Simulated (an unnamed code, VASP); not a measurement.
**Si3C in VASP and in the unnamed code**

INCAR

```
  ALGO = Normal
  EDIFF = 1E-7
  EDIFFG = -0.04
  ENCUT = 600
  GGA = PE
  IBRION = 2
  ISIF = 3
  ISMEAR = 0
  LASPH = T
  LCHARG = F
  LREAL = F
  LWAVE = F
  NELM = 100
  NSW = 90
  PREC = Accurate
  SIGMA = 0.1
```

File KPOINTS:

```
k-points
0
Gamma
  6 6 4
```

POSCAR

```
Si3C
1.0
    2.7514290805      0.0000000000      0.0000000000
    0.0000000000      2.7514290805      0.0000000000
    0.0000000000      0.0000000000      6.0743123435
Si C
3 1
Direct
    0.0000000000      0.0000000000      0.7025675415
    0.5000000000      0.5000000000      0.0000000000
    0.0000000000      0.0000000000      0.2974324585
    0.5000000000      0.5000000000      0.5000000000
```

Input for the unnamed code:

```yaml
crystal:
  lattice:
    - [2.7514290805, 0.0, 0.0]
    - [0.0, 2.7514290805, 0.0]
    - [0.0, 0.0, 6.0743123435]
  atoms:
    - { symbol: Si, position: [0.0, 0.0, 0.7025675415] }
    - { symbol: Si, position: [0.5, 0.5, 0.0] }
    - { symbol: Si, position: [0.0, 0.0, 0.2974324585] }
    - { symbol: C, position: [0.5, 0.5, 0.5] }
basis:
  ecutwfc: 420
kpoints:
  mp_grid: { grid: [6, 6, 4] }
hamiltonian:
  xc: pbe
scf:
  occupations: { method: gaussian, width: 0.1 }
  lower_state_search: "off"
output:
  forces: true
  stress: true
  eigenvalues: true
relax:
  adjacent_minimum: "off"
  f_tol: 0.04
  max_steps: 70
  cell: { stress_tol: 0.4 }
```

Alike in both runs: task relaxation of cell and atoms; functional PBE; k mesh 6 × 6 × 4; occupations gaussian, width 0.1 eV; no spin polarisation.

|  | VASP | unnamed code |
| --- | --- | --- |
| version | VASP 6.6.1 | unnamed code |
| potentials or method | VASP PAW PBE potentials, release 64 (Si, C), cutoff 600 eV | scalar-relativistic, plane waves, PAW |
| valence electrons in the cell | 16 | 16 |

```csv
,VASP,unnamed code,unnamed code less VASP
"gap on the k mesh at the Fermi level, each at its own relaxed structure (eV)",none,none,-
relaxed volume (Å³/atom),11.62,11.62,0.000
relaxed length of the cell vector where the two differ most in proportion (Å),5.971,5.975,+0.0038
```

A gap of «none» marks a metal or a gap that the smearing closes.

The k mesh is coarse, so the values compare programs but aren't converged. Noted on VASP's run: too few bands were computed for a metal, which may touch its energy and stress.

Run times:

- unnamed code: 25 s of wall time on 1 thread of an Intel Xeon at 2.5 GHz (Skylake/Cascade Lake), started by `dft run input.yaml --threads 1 --pin off --max-ram 2560MiB --backend cpu --events-out ev --progress --plain --runs-dir out`.

Each run was timed once on a shared host, so it is rough. The unnamed code's time covers its whole relaxation, of 9 steps. The unnamed code was a development build. These times show the scale of the cost.

A second look at the settings:

The output of the VASP run above holds a warning:

```
Your highest band is occupied at some k-points! Unless you are
performing a calculation for an insulator or semiconductor, without
unoccupied bands, you have included TOO FEW BANDS!! Please increase
the parameter NBANDS in file INCAR to ensure that the highest band
is unoccupied at all k-points. It is always recommended to include
a few unoccupied bands to accelerate the convergence of
molecular-dynamics runs (even for insulators or semiconductors),
since the presence of unoccupied bands improves wavefunction
prediction and helps to suppress 'band-crossings'.
```

With 12 bands the highest one wasn't always empty. A run without an empty band can't tell whether further states should be occupied, and if they should, its results are off.

So the calculation was run again with this line in the INCAR, and nothing else changed:

```
NBANDS = 18
```

The warning no longer appears.

|  | first run | second run |
| --- | --- | --- |
| relaxed volume per atom (Å³) | 11.62 | 11.62 |
| relaxed length of the third cell vector (Å) | 5.971 | 5.971 |

Here the values hardly move, which could only be known by checking.

Both runs used VASP 6.6.1, the later one in a build with local bug fixes.
